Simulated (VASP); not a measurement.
# Ge3N (Fm-3m) in VASP: a series of runs

The runs below take Ge3N through single point, relaxation of cell and atoms, with PBE.

All numbers are computed with VASP 6.6.1; they aren't measurements. Logs are shortened: lines on timing, memory, paths and dates and some standing lists are left out, and cuts for length are marked.

## 1. The cell of the first run

The structure is cubic, space group Fm-3m (No. 225). Conventional cell: a = 6.281 Å, b = 6.281 Å, c = 6.281 Å, α = 90.00°, β = 90.00°, γ = 90.00°. Within 3.6 Å of Ge (site symmetry m-3m) lie 8 Ge at 2.72 Å and 6 N at 3.14 Å. Ge (site symmetry -43m) has 10 Ge at 2.72 to 3.14 Å and 4 N at 2.72 Å within 3.6 Å. N (site symmetry m-3m) has 14 Ge at 2.72 to 3.14 Å within 3.6 Å.

The cell was built from a structure type or drawn by symmetry, and may not be a known phase.

## 2. Single point, PBE

INCAR

```
ALGO = Normal ; EDIFF = 1E-6
ENCUT = 520 ; GGA = PE
ISIF = 2 ; ISMEAR = 0
LASPH = T ; LCHARG = F
LREAL = F ; LWAVE = F
NBANDS = 32 ; NELM = 80
PREC = Accurate ; SIGMA = 0.1
```

KPOINTS

```
k-points
0
Gamma
  6 6 6
```

POSCAR

```
Ge3N
1.0
    0.0000000000      3.1404661760      3.1404661760
    3.1404661760      0.0000000000      3.1404661760
    3.1404661760      3.1404661760      0.0000000000
Ge N
3 1
Direct
    0.0000000000      0.0000000000      0.0000000000
    0.2500000000      0.2500000000      0.2500000000
    0.7500000000      0.7500000000      0.7500000000
    0.5000000000      0.5000000000      0.5000000000
```

Potentials or basis: VASP PAW PBE potentials, release 64 (Ge_d, N).

Started as:

```console
$ cat potpaw_PBE.64/Ge_d/POTCAR potpaw_PBE.64/N/POTCAR > POTCAR
$ mpirun -np 1 vasp_std > vasp.out
```

OUTCAR:

```text
EDIFF = 1E-6
   ENCUT = 520
   GGA = PE
   ISIF = 2
   ISMEAR = 0
   LASPH = T
   LREAL = F
   NELM = 80
   PREC = Accurate

 ion  position               nearest neighbor table
   1  0.000  0.000  0.000-   3 2.72   3 2.72   3 2.72   2 2.72   2 2.72   2 2.72   3 2.72   2 2.72

   2  0.250  0.250  0.250-   1 2.72   1 2.72   1 2.72   1 2.72
   3  0.750  0.750  0.750-   1 2.72   1 2.72   1 2.72   1 2.72
   4  0.500  0.500  0.500-

  LATTYP: Found a face centered cubic cell.
 ALAT       =     6.2809323520

  Lattice vectors:

 A1 = (   0.0000000000,   3.1404661760,   3.1404661760)
 A2 = (   3.1404661760,   0.0000000000,   3.1404661760)
 A3 = (   3.1404661760,   3.1404661760,   0.0000000000)

Analysis of symmetry for initial positions (statically):
=====================================================================
 Subroutine PRICEL returns:
 Original cell was already a primitive cell.

 Routine SETGRP: Setting up the symmetry group for a
 face centered cubic supercell.

 Subroutine GETGRP returns: Found 48 space group operations
 (whereof 48 operations were pure point group operations)
 out of a pool of 48 trial point group operations.

The static configuration has the point symmetry O_h .

Analysis of symmetry for dynamics (positions and initial velocities):
=====================================================================
 Subroutine PRICEL returns:
 Original cell was already a primitive cell.

 Routine SETGRP: Setting up the symmetry group for a
 face centered cubic supercell.

 Subroutine GETGRP returns: Found 48 space group operations
 (whereof 48 operations were pure point group operations)
 out of a pool of 48 trial point group operations.

The dynamic configuration has the point symmetry O_h .

 Subroutine INISYM returns: Found 48 space group operations
 (whereof 48 operations are pure point group operations),
 and found     1 'primitive' translations

----------------------------------------------------------------------------------------

                                     Primitive cell

  volume of cell :      61.9459

  direct lattice vectors                    reciprocal lattice vectors
[... 77 lines left out ...]
   LNONCOLLINEAR =      F non collinear calculations
   LSORBIT =      F    spin-orbit coupling
   LASPH  =      T    aspherical Exc in radial PAW
   ENCUT  =  520.0 eV  38.22 Ry    6.18 a.u.   8.26  8.26  8.26*2*pi/ulx,y,z
   NELM   =     80;   NELMIN=  2; NELMDL= -5     # of ELM steps
   EDIFF  = 0.1E-05   stopping-criterion for ELM
   LREAL  =      F    real-space projection
   EDIFFG = 0.1E-04   stopping-criterion for IOM
   NSW    =      0    number of steps for IOM
   IBRION =     -1    ionic relax: 0-MD 1-quasi-New 2-CG
   NFREE  =      0    steps in history (QN), initial steepest desc. (CG)
   ISIF   =      2    stress and relaxation
   ISYM   =      2    0-nonsym 1-usesym 2-fastsym
   POTIM  = 0.5000    time-step for ionic-motion
   TEBEG  =    0.0;   TEEND  =   0.0 temperature during run
   PSTRESS=    0.0 pullay stress
   NELECT =      47.0000    total number of electrons
   NUPDOWN=      -1.0000    fix difference up-down
   EMIN   =  10.00;   EMAX   =-10.00  energy-range for DOS
   EFERMI =   0.00;   METHOD = LEGACY
   ISMEAR =     0;   SIGMA  =   0.10  broadening in eV -4-tet -1-fermi 0-gaus
   EFERMI_NEDOS =   21; number of points for ismear=-14 and -15
   IALGO  =     38    algorithm
   IMIX   =      4    mixing-type and parameters
     AMIX     =   0.40;   BMIX     =  1.00
     AMIX_MAG =   1.60;   BMIX_MAG =  1.00
  volume/ion in A,a.u.               =      15.49       104.51
  Fermi-wavevector in a.u.,A,eV,Ry     =   1.493150  2.821644 30.334132  2.229496
  Thomas-Fermi vector in A             =   2.605587
   LORBIT       =      0    0 simple, 1 ext, 2 COOP (PROOUT), +10 PAW based schemes
   GGA     = PE    functional components
   LHFCALC =     F    Hartree Fock is set to
   AEXX    =    0.0000 exact exchange contribution
   IVDW    =     0    specifies the selected vdW correction
   LEPSILON=     F    determine dielectric tensor
   LRPA    =     F    only Hartree local field effects (RPA)
 non-spin polarized calculation
 Gauss-broadening in eV      SIGMA  =   0.10
  energy-cutoff  :      520.00
  volume of cell :       61.95
 maximum number of plane-waves:      1687
 NGX is ok and might be reduce to    36
   NGX = 17   NGY = 17   NGZ = 17

 number of electron      46.9999968 magnetization

 Free energy of the ion-electron system (eV)
  ---------------------------------------------------
  ext. energy  EPLUGINS =         0.00000000
  ---------------------------------------------------
  free energy    TOTEN  =       -17.45771849 eV

  energy without entropy =      -17.44807092  energy(sigma->0) =      -17.45289470

 E-fermi :   6.5802     XC(G=0): -11.5976

 val. band max:        6.5716404657   @ k =   0.1667   0.0000   0.0000
 cond. band min:       6.7200236435   @ k =   0.3333   0.3333   0.0000
 fundamental gap:      0.1483831778
 Fermi energy:         6.5801934283

 k-point     1 :       0.0000    0.0000    0.0000
  band No.  band energies     occupation
      1     -18.1934      2.00000
      2     -18.1934      2.00000
      3     -18.1574      2.00000
      4     -18.1574      2.00000
      5     -18.1574      2.00000
      6     -18.1412      2.00000
[... 549 lines left out ...]
     31      13.6963      0.00000
     32      17.4147      0.00000

------------------------ aborting loop because EDIFF is reached ----------------------------------------

  FORCE on cell =-STRESS in cart. coord.  units (eV):
  Direction    XX          YY          ZZ          XY          YZ          ZX
  --------------------------------------------------------------------------------------
  -------------------------------------------------------------------------------------
  Total       -0.0764890     -0.0764890     -0.0764890     -0.0000000      0.0000000      0.0000000
  in kB       -1.9783220     -1.9783220     -1.9783220     -0.0000000      0.0000000      0.0000000
  external PRESSURE =      -1.9783220 kB  Pullay stress =       0.0000000 kB

 VOLUME and BASIS-vectors are now :
 -----------------------------------------------------------------------------
  energy-cutoff  :      520.00
  volume of cell :       61.95
      direct lattice vectors                 reciprocal lattice vectors
     0.000000000  3.140466176  3.140466176    -0.159212032  0.159212032  0.159212032
     3.140466176  0.000000000  3.140466176     0.159212032 -0.159212032  0.159212032
     3.140466176  3.140466176  0.000000000     0.159212032  0.159212032 -0.159212032

 POSITION                                       TOTAL-FORCE (eV/Angst)
 -----------------------------------------------------------------------------------
      0.00000      0.00000      0.00000         0.000000     -0.000000     -0.000000
      1.57023      1.57023      1.57023         0.000000      0.000000      0.000000
      4.71070      4.71070      4.71070        -0.000000     -0.000000     -0.000000
      3.14047      3.14047      3.14047         0.000000     -0.000000     -0.000000
 -----------------------------------------------------------------------------------
    total drift:                                0.000000      0.000000      0.000000

  FREE ENERGIE OF THE ION-ELECTRON SYSTEM (eV)
  ---------------------------------------------------
  free  energy   TOTEN  =       -17.4577184923 eV

  energy  without entropy=      -17.4480709156  energy(sigma->0) =      -17.45289470
```

stdout:

```text
POSCAR found type information on POSCAR GeN
 POSCAR found :  2 types and       4 ions
 scaLAPACK will be used
 LDA part: xc-table for (Slater+PW92), standard interpolation
 POSCAR, INCAR and KPOINTS ok, starting setup
 FFT: planning ... GRIDC
 FFT: planning ... GRID_SOFT
 FFT: planning ... GRID
 WAVECAR not read
 entering main loop
```

Wall time 64 s (1 thread of Intel Xeon 8259CL, shared host); peak memory 0.21 GiB.

Results:

```
Free energy            : -17.4577 eV
Pressure               : -0.2 GPa
Band gap on the k mesh : zero (an odd number of electrons rules out a gap without spin polarisation)
```

Levels at points of the mesh, in eV from the Fermi level:
| k point | band 22 | band 23 | band 24 | band 25 | band 26 | band 27 |
| --- | --- | --- | --- | --- | --- | --- |
| (0.00, 0.00, 0.00) | -1.88 | -1.24 | -1.24 | -1.24 | -0.42 | -0.42 |
| (0.50, 0.00, 0.00) | -2.57 | -2.57 | -0.15 | 1.27 | 2.53 | 2.53 |
| (0.50, 0.50, 0.00) | 0.24 | 0.66 | 0.66 | 1.73 | 4.43 | 4.43 |

## 3. Relaxation of cell and atoms, PBE

This run uses another cell than the first one, of 19.90 Å³/atom.

INCAR

```
SYSTEM = Ge3N
PREC = Accurate
ENCUT = 600
EDIFF = 1E-7
ISMEAR = 0
SIGMA = 0.1
LREAL = .False.
LASPH = .True.
NELM = 80
ALGO = Normal
ISIF = 3
LWAVE = .False.
LCHARG = .False.
GGA = PE
IBRION = 2
NSW = 90
EDIFFG = -0.04
```

KPOINTS

```
Automatic mesh
0
Gamma
  4 4 4
  0 0 0
```

POSCAR

```
Ge3N
1.0
    0.0000000000      3.4143587100      3.4143587100
    3.4143587100      0.0000000000      3.4143587100
    3.4143587100      3.4143587100      0.0000000000
Ge N
3 1
Direct
    0.0000000000      0.0000000000      0.0000000000
    0.2500000000      0.2500000000      0.2500000000
    0.7500000000      0.7500000000      0.7500000000
    0.5000000000      0.5000000000      0.5000000000
```

Potentials or basis: VASP PAW PBE potentials, release 64 (Ge_d, N).

Started as:

```console
$ cat potpaw_PBE.64/Ge_d/POTCAR potpaw_PBE.64/N/POTCAR > POTCAR
$ mpirun -np 1 vasp_std > vasp.out
```

Run time: 2.3 min. Hardware: 1 thread of Intel Xeon 8259CL, shared host; peak memory 0.26 GiB.

It converged, with:

| Item | Value |
| --- | --- |
| Free energy | -17.5335 eV |
| Relaxed volume | 15.35 Å³/atom |
| Relaxed cell | a = 4.428 Å, b = 4.428 Å, c = 4.428 Å, α = 60.00°, β = 60.00°, γ = 60.00° |
| Space group after relaxing (to 0.1 Å) | Fm-3m (No. 225) |
| Energy gained by relaxing | 234.2 meV/atom |
| Ionic steps | 3 |
| Pressure after relaxing | -0.2 GPa |

The path:
| step | energy change (eV) | largest force (eV/Å) | pressure (GPa) | volume (Å³) |
| --- | --- | --- | --- | --- |
| 1 | 0.0000 | 0.0000 | -12.81 | 79.61 |
| 2 | -0.9287 | 0.0000 | -1.84 | 62.65 |
| 3 | -0.9368 | 0.0000 | -0.16 | 61.39 |

Final structure:
```yaml
crystal:
  lattice:
    - [0.00000, 3.13097, 3.13097]
    - [3.13097, 0.00000, 3.13097]
    - [3.13097, 3.13097, 0.00000]
  atoms:
    - { symbol: Ge, position: [0.00000, 0.00000, 0.00000] }
    - { symbol: Ge, position: [0.25000, 0.25000, 0.25000] }
    - { symbol: Ge, position: [0.75000, 0.75000, 0.75000] }
    - { symbol: N, position: [0.50000, 0.50000, 0.50000] }
```

Levels at points of the mesh, in eV from the Fermi level:
```
           k point  band 20  band 21  band 22  band 23  band 24  band 25  band 26  band 27  band 28
(0.00, 0.00, 0.00)    -2.60    -2.60    -2.22    -1.67    -1.67    -1.67    -0.81    -0.81    -0.81
(0.50, 0.00, 0.00)    -3.30    -3.30    -3.01    -3.01    -0.29     0.90     2.25     2.25     5.41
(0.50, 0.50, 0.00)    -5.79    -5.79     0.14     0.48     0.48     1.40     4.05     4.05     4.84
```

Caveat: the k points lie up to 0.43 Å⁻¹ apart in the final cell; the volume moved by over 15 % at a fixed basis, so the end points are rough; the highest band isn't always empty, so the run may have too few bands.

## 4. Relaxation of cell and atoms, PBE

This run uses another cell than the first one, of 15.35 Å³/atom.

INCAR

```
ALGO = Normal
EDIFF = 1E-7
EDIFFG = -0.04
ENCUT = 600
GGA = PE
IBRION = 2
ISIF = 3
ISMEAR = 0
LASPH = T
LCHARG = F
LREAL = F
LWAVE = F
NELM = 80
NSW = 90
PREC = Accurate
SIGMA = 0.1
```

KPOINTS

```
k-points
0
Gamma
  6 6 6
```

POSCAR

```
Ge3N
1.0
    0.0000000000      3.1312451029      3.1312451029
    3.1312451029      0.0000000000      3.1312451029
    3.1312451029      3.1312451029      0.0000000000
Ge N
3 1
Direct
    0.0000000000      0.0000000000      0.0000000000
    0.2500000000      0.2500000000      0.2500000000
    0.7500000000      0.7500000000      0.7500000000
    0.5000000000      0.5000000000      0.5000000000
```

Started as:

```console
$ cat potpaw_PBE.64/Ge_d/POTCAR potpaw_PBE.64/N/POTCAR > POTCAR
$ mpirun -np 1 vasp_std > vasp.out
```

It took 2.1 min on 1 thread of Intel Xeon 8259CL, shared host; peak memory 0.22 GiB.

The run converged. Its results:

* Free energy: -17.4590 eV
* Relaxed volume: 15.48 Å³/atom
* Relaxed cell: a = 4.440 Å, b = 4.440 Å, c = 4.440 Å, α = 60.00°, β = 60.00°, γ = 60.00°
* Space group after relaxing (to 0.1 Å): Fm-3m (No. 225)
* Energy gained by relaxing: 0.2 meV/atom
* Ionic steps: 2
* Pressure after relaxing: -0.1 GPa

Step by step:
```csv
step,energy change (eV),largest force (eV/Å),pressure (GPa),volume (Å³)
1,0.0000,0.0000,0.58,61.40
2,-0.0007,0.0000,-0.08,61.90
```

Final structure:
```cif
data_structure
_symmetry_space_group_name_H-M 'P 1'
_symmetry_Int_Tables_number 1
_cell_length_a 4.4402
_cell_length_b 4.4402
_cell_length_c 4.4402
_cell_angle_alpha 60.000
_cell_angle_beta 60.000
_cell_angle_gamma 60.000
_cell_volume 61.90
loop_
_atom_site_label
_atom_site_type_symbol
_atom_site_fract_x
_atom_site_fract_y
_atom_site_fract_z
_atom_site_occupancy
Ge1 Ge 0.00000 0.00000 0.00000 1
Ge2 Ge 0.25000 0.25000 0.25000 1
Ge3 Ge 0.75000 0.75000 0.75000 1
N1 N 0.50000 0.50000 0.50000 1
```

Levels at points of the mesh, in eV from the Fermi level:
| k point | band 20 | band 21 | band 22 | band 23 | band 24 | band 25 | band 26 | band 27 | band 28 |
| --- | --- | --- | --- | --- | --- | --- | --- | --- | --- |
| (0.00, 0.00, 0.00) | -2.37 | -2.37 | -1.87 | -1.24 | -1.24 | -1.24 | -0.42 | -0.42 | -0.42 |
| (0.50, 0.00, 0.00) | -3.03 | -3.03 | -2.57 | -2.57 | -0.15 | 1.27 | 2.53 | 2.53 | 5.67 |
| (0.50, 0.50, 0.00) | -5.39 | -5.39 | 0.24 | 0.66 | 0.66 | 1.74 | 4.44 | 4.44 | 5.19 |

Caveat: the highest band isn't always empty, so the run may have too few bands.

## 5. Single point, PBE

This run uses another cell than the first one, of 15.53 Å³/atom.

INCAR

```
PREC = Accurate
ENCUT = 520
EDIFF = 1E-6
ISMEAR = 0
SIGMA = 0.1
LREAL = F
LASPH = T
NELM = 60
ALGO = Normal
ISIF = 2
LWAVE = F
LCHARG = T
GGA = PE
LELF = T
LVHAR = T
NBANDS = 32
```

KPOINTS

```
Automatic mesh
0
Gamma
  12 12 12
```

POSCAR

```
Ge3N
1.0
    0.0000000000      3.1433357476      3.1433357476
    3.1433357476      0.0000000000      3.1433357476
    3.1433357476      3.1433357476      0.0000000000
Ge N
3 1
Direct
    0.0000000000      0.0000000000      0.0000000000
    0.2500000000      0.2500000000      0.2500000000
    0.7500000000      0.7500000000      0.7500000000
    0.5000000000      0.5000000000      0.5000000000
```

Potentials or basis: VASP PAW PBE potentials, release 64 (Ge_d, N).

Started as:

```console
$ cat potpaw_PBE.64/Ge_d/POTCAR potpaw_PBE.64/N/POTCAR > POTCAR
$ mpirun -np 1 vasp_std > vasp.out
```

OUTCAR:

```text
PREC = Accurate
   ENCUT = 520
   EDIFF = 1E-6
   ISMEAR = 0
   LREAL = F
   LASPH = T
   NELM = 60
   ISIF = 2
   GGA = PE

 ion  position               nearest neighbor table
   1  0.000  0.000  0.000-   3 2.72   3 2.72   3 2.72   2 2.72   3 2.72   2 2.72   2 2.72   2 2.72

   2  0.250  0.250  0.250-   1 2.72   1 2.72   1 2.72   1 2.72
   3  0.750  0.750  0.750-   1 2.72   1 2.72   1 2.72   1 2.72
   4  0.500  0.500  0.500-
[... 1039 lines left out ...]

  FORCE on cell =-STRESS in cart. coord.  units (eV):
  Direction    XX          YY          ZZ          XY          YZ          ZX
  --------------------------------------------------------------------------------------
  -------------------------------------------------------------------------------------
  Total        0.0459359      0.0459359      0.0459359      0.0000000     -0.0000000      0.0000000
  in kB        1.1848414      1.1848414      1.1848414      0.0000000     -0.0000000      0.0000000
  external PRESSURE =       1.1848414 kB  Pullay stress =       0.0000000 kB

 VOLUME and BASIS-vectors are now :
 -----------------------------------------------------------------------------
  energy-cutoff  :      520.00
  volume of cell :       62.12
      direct lattice vectors                 reciprocal lattice vectors
     0.000000000  3.143335748  3.143335748    -0.159066686  0.159066686  0.159066686
     3.143335748  0.000000000  3.143335748     0.159066686 -0.159066686  0.159066686
     3.143335748  3.143335748  0.000000000     0.159066686  0.159066686 -0.159066686

 POSITION                                       TOTAL-FORCE (eV/Angst)
 -----------------------------------------------------------------------------------
      0.00000      0.00000      0.00000         0.000000      0.000000      0.000000
      1.57167      1.57167      1.57167        -0.000000      0.000000     -0.000000
      4.71500      4.71500      4.71500        -0.000000     -0.000000      0.000000
      3.14334      3.14334      3.14334         0.000000      0.000000      0.000000
 -----------------------------------------------------------------------------------
    total drift:                                0.000000      0.000000      0.000000

  FREE ENERGIE OF THE ION-ELECTRON SYSTEM (eV)
  ---------------------------------------------------
  free  energy   TOTEN  =       -17.4192529481 eV

  energy  without entropy=      -17.4039674333  energy(sigma->0) =      -17.41161019
```

OSZICAR:

```text
N       E                     dE             d eps       ncg     rms          rms(c)
DAV:   1     0.397057457362E+03    0.39706E+03   -0.22213E+04  5864   0.410E+03
DAV:   2     0.514935153648E+02   -0.34556E+03   -0.32862E+03  4616   0.797E+02
DAV:   3    -0.153417770195E+02   -0.66835E+02   -0.64738E+02  5512   0.192E+02
DAV:   4    -0.187681242659E+02   -0.34263E+01   -0.34129E+01  4960   0.499E+01
DAV:   5    -0.188362200016E+02   -0.68096E-01   -0.68082E-01  5360   0.798E+00    0.795E+00
DAV:   6    -0.195909806526E+02   -0.75476E+00   -0.16170E+01  6608   0.196E+01    0.103E+01
DAV:   7    -0.173991524871E+02    0.21918E+01   -0.33350E+00  7240   0.105E+01    0.198E+00
DAV:   8    -0.174275456245E+02   -0.28393E-01   -0.62026E-01  4936   0.347E+00    0.745E-01
DAV:   9    -0.174196090299E+02    0.79366E-02   -0.24597E-02  5536   0.105E+00    0.262E-01
DAV:  10    -0.174203593681E+02   -0.75034E-03   -0.81698E-03  5808   0.665E-01    0.294E-01
DAV:  11    -0.174192497928E+02    0.11096E-02   -0.19742E-03  5584   0.384E-01    0.750E-02
DAV:  12    -0.174192550253E+02   -0.52326E-05   -0.35941E-04  4816   0.110E-01    0.944E-03
DAV:  13    -0.174192529321E+02    0.20932E-05   -0.12672E-05  5976   0.428E-02    0.527E-03
DAV:  14    -0.174192529481E+02   -0.15957E-07   -0.76942E-07  2984   0.118E-02
   1 F= -.17419253E+02 E0= -.17411610E+02  d E =-.152855E-01
```

stdout:

```text
POSCAR found type information on POSCAR GeN
 POSCAR found :  2 types and       4 ions
 scaLAPACK will be used
 LDA part: xc-table for (Slater+PW92), standard interpolation
 POSCAR, INCAR and KPOINTS ok, starting setup
 FFT: planning ... GRIDC
 FFT: planning ... GRID_SOFT
 FFT: planning ... GRID
 WAVECAR not read
 entering main loop
```

It took 4.6 min on 1 thread of Intel Xeon 8259CL, shared host; peak memory 0.27 GiB.

What came out:

```
Free energy            : -17.4193 eV
Pressure               : 0.1 GPa
Band gap on the k mesh : zero (an odd number of electrons rules out a gap without spin polarisation)
```

Levels at points of the mesh, in eV from the Fermi level:
```csv
k point,band 20,band 21,band 22,band 23,band 24,band 25,band 26,band 27,band 28,band 29
"(0.00, 0.00, 0.00)",-2.36,-2.36,-1.98,-1.29,-1.29,-1.29,-0.49,-0.49,-0.49,5.98
"(0.50, 0.00, 0.00)",-3.02,-3.02,-2.63,-2.63,-0.13,1.20,2.50,2.50,5.59,5.59
"(0.50, 0.50, 0.00)",-5.42,-5.42,0.27,0.66,0.66,1.67,4.37,4.37,5.07,6.17
```

[end of part 1 of 2]

The «fundamental gap» in VASP's log is the distance between the sampled levels on either side of the Fermi energy, which even a metal has on a finite mesh.

A second look at the settings:

There is a warning in the output of one of the VASP runs behind these results (Ge3N, PBE, 4×4×4 mesh):

```
Your highest band is occupied at some k-points! Unless you are
performing a calculation for an insulator or semiconductor, without
unoccupied bands, you have included TOO FEW BANDS!! Please increase
the parameter NBANDS in file INCAR to ensure that the highest band
is unoccupied at all k-points. It is always recommended to include
a few unoccupied bands to accelerate the convergence of
molecular-dynamics runs (even for insulators or semiconductors),
since the presence of unoccupied bands improves wavefunction
prediction and helps to suppress 'band-crossings'.
```

With 28 bands the highest one wasn't always empty. A run without an empty band can't tell whether further states should be occupied, and if they should, its results are off.

The run was repeated with this line in the INCAR, and nothing else changed:

```
NBANDS = 40
```

The warning no longer appears.

|  | first run | second run |
| --- | --- | --- |
| energy per atom, σ → 0 (eV) | -4.3808 | -4.3808 |
| relaxed volume per atom (Å³) | 15.35 | 15.35 |
| relaxed length of the first cell vector (Å) | 4.428 | 4.428 |

Here the values hardly move, which could only be known by checking.

Both runs used VASP 6.6.1, the later one in a build with local bug fixes. The second took 119 s on one core of an Intel Xeon Platinum 8375C, on a shared host.
